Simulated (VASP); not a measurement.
# A VASP study of BaZnAsF (PBEsol): structure first, properties next, part 5 of 6

Wanted: the relaxed cell of BaZnAsF and its properties. The start is a computed cell from the Materials Project.

VASP 6.6.1, plane waves and PAW; the level of theory is named at each step.

Still holding for the runs below: Spin-orbit coupling is off here; with elements this heavy it splits and shifts levels by tenths of an eV or more.

So far, gap on the k-mesh (eV): step 2 (full relaxation (PBEsol)) 0.197; step 4 (single point with fields (PBEsol)) 0.197; step 6 (total and projected DOS (PBEsol)) 0.206; step 7 (optical spectrum (PBEsol)) 0.206. The relaxed cell has a = 4.212, c = 9.469 Å (conventional setting).

### 9. A semilocal run for the hybrid's start

This step: PBEsol; plane waves and PAW (Ba_sv, Zn, As, F) (VASP 6.6.1).

A hybrid converges badly from random orbitals, so a cheap semilocal run writes a WAVECAR on the same mesh first.

INCAR

```
SYSTEM = BaZnAsF
PREC = Accurate
ENCUT = 520
EDIFF = 1E-05
NELM = 100
ISMEAR = 0
SIGMA = 0.05
LREAL = .FALSE.
ALGO = Normal
GGA = PS
NBANDS = 42
LORBIT = 11
LWAVE = .TRUE.
LCHARG = .FALSE.
KPAR = 2
NCORE = 2
```

POSCAR

```
BaZnAsF
1.0
    4.2116511688      0.0000000000      0.0000000000
    0.0000000000      4.2116511688      0.0000000000
    0.0000000000      0.0000000000      9.4694780692
Ba Zn As F
2 2 2 2
Direct
    0.0000000000      0.5000000000      0.8346019592
    0.5000000000      0.0000000000      0.1653980408
    0.5000000000      0.5000000000      0.5000000000
    0.0000000000      0.0000000000      0.5000000000
    0.0000000000      0.5000000000      0.3434521217
    0.5000000000      0.0000000000      0.6565478783
    0.5000000000      0.5000000000      0.0000000000
    0.0000000000      0.0000000000      0.0000000000
```

KPOINTS

```
Automatic mesh
0
Gamma
3 3 2
0 0 0
```

PAW data sets: Ba_sv, Zn, As and F (PBE family, release 64).

Launch:

```
mpirun -np 4 vasp_std
```

What it wrote:

```text
[banner, memory and clock lines left out]
running    4 mpi-ranks, on    1 nodes
 distrk:  each k-point on    2 cores,    2 groups
 distr:  one band on    2 cores,    1 groups

 POSCAR found type information on POSCAR BaZnAsF
 POSCAR found :  4 types and       8 ions
 [... a notice as in an earlier step ...]

 LDA part: xc-table for (Slater+PW92), standard interpolation
 POSCAR, INCAR and KPOINTS ok, starting setup
 FFT: planning ... GRIDC
 FFT: planning ... GRID_SOFT
 FFT: planning ... GRID
 WAVECAR not read
 entering main loop
       N       E                     dE             d eps       ncg     rms          rms(c)
DAV:   1     0.630308210012E+03    0.63031E+03   -0.30542E+04   504   0.171E+03
DAV:   2     0.424871465654E+02   -0.58782E+03   -0.55875E+03   544   0.402E+02
DAV:   3    -0.353292076409E+02   -0.77816E+02   -0.76930E+02   580   0.156E+02
DAV:   4    -0.391782560868E+02   -0.38490E+01   -0.38382E+01   688   0.304E+01
DAV:   5    -0.392911827827E+02   -0.11293E+00   -0.11285E+00   720   0.500E+00    0.109E+01
DAV:   6    -0.363016265152E+02    0.29896E+01   -0.12459E+01   620   0.417E+01    0.721E+00
DAV:   7    -0.362919562729E+02    0.96702E-02   -0.24288E+00   608   0.877E+00    0.377E+00
DAV:   8    -0.362525537096E+02    0.39403E-01   -0.16064E-01   628   0.266E+00    0.985E-01
DAV:   9    -0.362487424318E+02    0.38113E-02   -0.39532E-02   720   0.170E+00    0.172E-01
DAV:  10    -0.362497423645E+02   -0.99993E-03   -0.74971E-03   608   0.418E-01    0.752E-02
DAV:  11    -0.362499391723E+02   -0.19681E-03   -0.42780E-04   736   0.145E-01    0.356E-02
DAV:  12    -0.362499838191E+02   -0.44647E-04   -0.11915E-04   640   0.707E-02    0.750E-03
DAV:  13    -0.362499844849E+02   -0.66583E-06   -0.13568E-05   416   0.214E-02
   1 F= -.36249984E+02 E0= -.36249706E+02  d E =-.556585E-03
 writing wavefunctions
```

Elapsed: 6 s, on 4 MPI ranks of AMD EPYC 9R45, shared host; peak memory 0.7 GiB.

OUTCAR, selected parts (step 9):

```text
   k-points           NKPTS =      6   k-points in BZ     NKDIM =      6   number of bands    NBANDS=     42

   NELECT =      68.0000    total number of electrons

 E-fermi :   3.2051

 k-point     1 :       0.0000    0.0000    0.0000
  band No.  band energies     occupation
    ...
     30       0.9261      2.00000
     31       0.9261      2.00000
     32       2.4254      2.00000
     33       3.1215      1.98193
     34       3.1215      1.98193
     35       3.2727      0.05596
     36       4.4905      0.00000
     37       4.9864      0.00000
     38       5.3176      0.00000
     39       6.3916      0.00000
    ...

  Total        0.3617949      0.3617949     -0.3373197      0.0000000     -0.0000000     -0.0000000
  in kB        3.4509783      3.4509783     -3.2175211      0.0000000     -0.0000000     -0.0000000
  external PRESSURE =       1.2281452 kB  Pullay stress =       0.0000000 kB

 POSITION                                       TOTAL-FORCE (eV/Angst)
 -----------------------------------------------------------------------------------
      0.00000      2.10583      7.90324        -0.000000      0.000000     -0.058939
      2.10583      0.00000      1.56623        -0.000000      0.000000      0.058939
      2.10583      2.10583      4.73474        -0.000000      0.000000      0.000000
      0.00000      0.00000      4.73474         0.000000     -0.000000      0.000000
      0.00000      2.10583      3.25231        -0.000000      0.000000     -0.078262
      2.10583      0.00000      6.21717        -0.000000      0.000000      0.078262
      2.10583      2.10583      0.00000        -0.000000     -0.000000      0.000000
      0.00000      0.00000      0.00000        -0.000000      0.000000      0.000000
 -----------------------------------------------------------------------------------
    total drift:                                0.000000      0.000000     -0.000000

  FREE ENERGIE OF THE ION-ELECTRON SYSTEM (eV)
  ---------------------------------------------------
  free  energy   TOTEN  =       -36.2499844849 eV

  energy  without entropy=      -36.2494278997  energy(sigma->0) =      -36.24970619

[... 7 parts as in an earlier step ...]

[... 9 further parts left out ...]
```

Numbers from this step:

- SCF cycles: 13
- bands: 42
- irreducible k-points: 6
- free energy (TOTEN): -36.25 eV
- energy at zero smearing: -36.25 eV
- Fermi energy: 3.205 eV
- pressure: 0.1228 GPa
- gap on the k-mesh: 0.1512 eV
- least direct gap on the k-mesh: 0.1512 eV

Force by atom:

```
atom  x (eV/Å)  y (eV/Å)  z (eV/Å)    size
 Ba1    0.0000    0.0000   -0.0589  0.0589
 Ba2    0.0000    0.0000    0.0589  0.0589
 Zn3    0.0000    0.0000    0.0000  0.0000
 Zn4    0.0000    0.0000    0.0000  0.0000
 As5    0.0000    0.0000   -0.0783  0.0783
 As6    0.0000    0.0000    0.0783  0.0783
  F7    0.0000    0.0000    0.0000  0.0000
  F8    0.0000    0.0000    0.0000  0.0000
```

The run ends at a pressure of 0.12 GPa, with forces up to 0.078 eV/Å.

### 10. Bands along the symmetry lines (HSE06)

This step: HSE06; plane waves and PAW (Ba_sv, Zn, As, F) (VASP 6.6.1).

HSE06 mixes in a quarter of exact exchange at short range, at far higher cost; in semiconductors this cures much of the gap error, while metals seldom gain.

INCAR

```
SYSTEM = BaZnAsF
PREC = Accurate
ENCUT = 520
EDIFF = 1E-06
NELM = 100
ISMEAR = 0
SIGMA = 0.05
LREAL = .FALSE.
ALGO = Normal
LHFCALC = .TRUE.
AEXX = 0.25
GGA = PE
HFSCREEN = 0.2
LASPH = .TRUE.
NBANDS = 42
PRECFOCK = Fast
LORBIT = 11
LWAVE = .FALSE.
LCHARG = .FALSE.
KPAR = 2
```

POSCAR is that of step 9.

KPOINTS is that of step 9.

KPOINTS_OPT

```
Line mode
6
Line-mode
Reciprocal
  0.00000000   0.00000000   0.00000000 GAMMA
  0.00000000   0.50000000   0.00000000 X

  0.00000000   0.50000000   0.00000000 X
  0.50000000   0.50000000   0.00000000 M

  0.50000000   0.50000000   0.00000000 M
  0.00000000   0.00000000   0.00000000 GAMMA

  0.00000000   0.00000000   0.00000000 GAMMA
  0.00000000   0.00000000   0.50000000 Z

  0.00000000   0.00000000   0.50000000 Z
  0.00000000   0.50000000   0.50000000 R

  0.00000000   0.50000000   0.50000000 R
  0.50000000   0.50000000   0.50000000 A

  0.50000000   0.50000000   0.50000000 A
  0.00000000   0.00000000   0.50000000 Z

  0.00000000   0.50000000   0.00000000 X
  0.00000000   0.50000000   0.50000000 R

  0.50000000   0.50000000   0.00000000 M
  0.50000000   0.50000000   0.50000000 A
```

The run starts from files that an earlier step left in the folder.

Launch:

```
mpirun -np 4 vasp_std
```

What it wrote:

```text
[banner, memory and clock lines left out]
running    4 mpi-ranks, on    1 nodes
 distrk:  each k-point on    2 cores,    2 groups
 distr:  one band on    1 cores,    2 groups

 POSCAR found type information on POSCAR BaZnAsF
 POSCAR found :  4 types and       8 ions
 LDA part: xc-table for (Slater+PW92), standard interpolation
 found WAVECAR, reading the header
 POSCAR, INCAR and KPOINTS ok, starting setup
 FFT: planning ... GRIDC
 FFT: planning ... GRID_SOFT
 FFT: planning ... GRID
 reading WAVECAR
 the WAVECAR file was read successfully
 initial charge from wavefunction
 entering main loop
       N       E                     dE             d eps       ncg     rms          rms(c)
DAV:   1    -0.398717280652E+02   -0.39872E+02   -0.36092E+00   630   0.216E+01    0.398E+00
DAV:   2    -0.397817860959E+02    0.89942E-01   -0.82908E-01   554   0.962E+00    0.233E+00
DAV:   3    -0.397796627884E+02    0.21233E-02   -0.12438E-01   576   0.263E+00    0.148E+00
DAV:   4    -0.397795718578E+02    0.90931E-04   -0.10651E-02   606   0.726E-01    0.851E-01
DAV:   5    -0.397790148590E+02    0.55700E-03   -0.21649E-03   614   0.257E-01    0.493E-01
DAV:   6    -0.397789425862E+02    0.72273E-04   -0.36127E-04   562   0.117E-01    0.296E-01
DAV:   7    -0.397788955968E+02    0.46989E-04   -0.33851E-05   660   0.419E-02    0.171E-01
DAV:   8    -0.397788822906E+02    0.13306E-04   -0.22585E-05   586   0.251E-02    0.953E-02
DAV:   9    -0.397788798208E+02    0.24698E-05   -0.53614E-06   594   0.131E-02    0.528E-02
DAV:  10    -0.397788795449E+02    0.27587E-06   -0.13594E-06   374   0.757E-03
   1 F= -.39778880E+02 E0= -.39778880E+02  d E =-.281583E-16
 Start KPOINTS_OPT (optional k-point list driver)
k-point batch [1-6\54]
       N       E                     dE             ncg
DAV:   1     0.139116319272E+04   -0.35663E+04      504
DAV:   2    -0.242752265947E+04   -0.38187E+04      520
DAV:   3    -0.308448157794E+04   -0.65696E+03      568
DAV:   4    -0.313982336939E+04   -0.55342E+02      632
DAV:   5    -0.314184018267E+04   -0.20168E+01      710
DAV:   6    -0.314190365789E+04   -0.63475E-01      630
DAV:   7    -0.314190512232E+04   -0.14644E-02      716
DAV:   8    -0.314190516484E+04   -0.42522E-04      630
DAV:   9    -0.314190516552E+04   -0.67380E-06      386
[...]
k-point batch [49-54\54]
       N       E                     dE             ncg
DAV:   1     0.123580608569E+04   -0.12297E+05      504
DAV:   2    -0.260991348301E+04   -0.38457E+04      552
DAV:   3    -0.319443364728E+04   -0.58452E+03      564
DAV:   4    -0.322836448280E+04   -0.33931E+02      694
DAV:   5    -0.322951317532E+04   -0.11487E+01      744
DAV:   6    -0.322954926816E+04   -0.36093E-01      644
DAV:   7    -0.322955003222E+04   -0.76406E-03      698
DAV:   8    -0.322955005108E+04   -0.18854E-04      586
DAV:   9    -0.322955005150E+04   -0.42671E-06      394
```

It took 22 min on 4 MPI ranks; peak memory 1.5 GiB.

From OUTCAR (step 10):

```text
   k-points           NKPTS =      6   k-points in BZ     NKDIM =     18   number of bands    NBANDS=     42

   NELECT =      68.0000    total number of electrons

  exchange ACFDT corr.  =         0.00000000  see jH, gK, PRB 81, 115126

 E-fermi :   3.0553

 k-point     1 :       0.0000    0.0000    0.0000
  band No.  band energies     occupation
    ...
     30       0.4316      2.00000
     31       0.4316      2.00000
     32       2.0935      2.00000
     33       2.7702      2.00000
     34       2.7702      2.00000
     35       3.8388      0.00000
     36       4.9191      0.00000
     37       5.6958      0.00000
     38       5.8186      0.00000
     39       7.2238      0.00000
    ...

 POSITION                                       TOTAL-FORCE (eV/Angst)
 -----------------------------------------------------------------------------------
      0.00000      2.10583      7.90324        -0.000000      0.000000     -0.032914
      2.10583      0.00000      1.56623        -0.000000      0.000000      0.032914
      2.10583      2.10583      4.73474        -0.000000      0.000000      0.000000
      0.00000      0.00000      4.73474         0.000000     -0.000000      0.000000
      0.00000      2.10583      3.25231        -0.000000      0.000000     -0.052970
      2.10583      0.00000      6.21717         0.000000      0.000000      0.052970
      2.10583      2.10583      0.00000         0.000000      0.000000      0.000000
      0.00000      0.00000      0.00000        -0.000000     -0.000000      0.000000
 -----------------------------------------------------------------------------------
    total drift:                               -0.000011      0.000002     -0.000002

  FREE ENERGIE OF THE ION-ELECTRON SYSTEM (eV)
  ---------------------------------------------------
  free  energy   TOTEN  =       -39.7788795449 eV

  energy  without entropy=      -39.7788795449  energy(sigma->0) =      -39.77887954

[... 8 parts as in an earlier step ...]

[... 8 further parts left out ...]
```

The k-mesh is coarse for exact exchange; levels may shift by about 0.1 eV on a finer one.

Numbers from this step:

```
SCF cycles                        : 10
free energy (TOTEN)               : -39.78 eV
Fermi energy                      : 3.055 eV
least gap on mesh and path        : 1.068 eV
least direct gap on mesh and path : 1.068 eV
```

Electronic bands along the path, in eV, zero at the valence-band top; v1 is the highest filled band, c1 the lowest empty one:

```
          point     v4     v3     v2     v1    c1    c2    c3    c4
              Γ  -2.34  -0.68   0.00   0.00  1.07  2.15  2.93  3.05
0.40 of the way  -2.06  -1.18  -0.63  -0.15  1.91  3.24  3.43  3.89
              X  -1.21  -1.21  -1.00  -1.00  2.70  2.70  3.58  3.58
0.40 of the way  -2.12  -2.12  -1.54  -1.54  3.24  3.24  3.92  3.92
              M  -2.74  -2.74  -2.67  -2.67  2.99  2.99  3.79  3.79
0.40 of the way  -3.27  -2.04  -1.68  -1.33  3.24  3.31  3.87  4.01
              Γ  -2.34  -0.68   0.00   0.00  1.07  2.15  2.93  3.05
0.40 of the way  -2.34  -0.77   0.00   0.00  1.11  2.18  2.83  3.15
              Z  -2.34  -0.95  -0.01  -0.01  1.20  2.28  2.51  3.57
0.40 of the way  -2.05  -1.02  -0.67  -0.17  1.99  3.13  3.45  4.21
              R  -1.17  -1.17  -0.99  -0.99  2.79  2.79  3.58  3.58
0.60 of the way  -2.67  -2.67  -1.99  -1.99  3.47  3.47  3.86  3.86
              A  -2.71  -2.71  -2.69  -2.69  3.19  3.19  3.87  3.87
0.40 of the way  -3.28  -2.04  -1.72  -1.33  3.48  3.67  4.04  4.16
              Z  -2.34  -0.95  -0.01  -0.01  1.20  2.28  2.51  3.57
      jump to X  -1.21  -1.21  -1.00  -1.00  2.70  2.70  3.58  3.58
0.40 of the way  -1.20  -1.20  -1.00  -1.00  2.72  2.72  3.59  3.59
              R  -1.17  -1.17  -0.99  -0.99  2.79  2.79  3.58  3.58
      jump to M  -2.74  -2.74  -2.67  -2.67  2.99  2.99  3.79  3.79
0.40 of the way  -2.73  -2.73  -2.68  -2.68  3.05  3.05  3.82  3.82
              A  -2.71  -2.71  -2.69  -2.69  3.19  3.19  3.87  3.87
```

Of the projections kept (Ba, Zn, As, F), the largest for each band there; the rest of the weight can lie on other orbitals:

```
point       v4       v3       v2       v1       c1       c2       c3       c4
    Γ  As 0.59  As 0.67  As 0.76  As 0.76  Zn 0.80  Zn 0.40  As 0.57  Ba 0.48
    X  As 0.70  As 0.70  As 0.69  As 0.69  Zn 0.46  Zn 0.46  Ba 0.63  Ba 0.63
    M  As 0.63  As 0.63  As 0.60  As 0.60  Ba 0.43  Ba 0.43  Zn 0.41  Zn 0.41
    Γ  As 0.59  As 0.67  As 0.76  As 0.76  Zn 0.80  Zn 0.40  As 0.57  Ba 0.48
    Z  As 0.58  As 0.71  As 0.77  As 0.77  Zn 0.85  Zn 0.42  Ba 0.70  As 0.54
    R  As 0.71  As 0.71  As 0.69  As 0.69  Zn 0.50  Zn 0.50  Ba 0.66  Ba 0.66
```

Force by atom:

```
atom  x (eV/Å)  y (eV/Å)  z (eV/Å)    size
 Ba1    0.0000    0.0000   -0.0329  0.0329
 Ba2    0.0000    0.0000    0.0329  0.0329
 Zn3    0.0000    0.0000    0.0000  0.0000
 Zn4    0.0000    0.0000    0.0000  0.0000
 As5    0.0000    0.0000   -0.0530  0.0530
 As6    0.0000    0.0000    0.0530  0.0530
  F7    0.0000    0.0000    0.0000  0.0000
  F8    0.0000    0.0000    0.0000  0.0000
```

The gap moves by +0.87 eV against PBEsol, which ran on another mesh.

(Continued in part 6 of 6.)

[Lines on the potential files, build, host, timing and source positions are cut from VASP's logs without a mark.]

[Logs are printed without paths, hosts, clocks, repeated set-up lines and the standing remarks that a program may print on its own settings, such as how far it seeks lower states.]

[Hosts, paths, dates, database ids (printed as entryN), source tags and the programs' standing remarks are cut or masked in the printed files.]

[In band tables of VASP the shares of atoms and orbitals are scaled to a sum of 1 inside the atoms' spheres.]
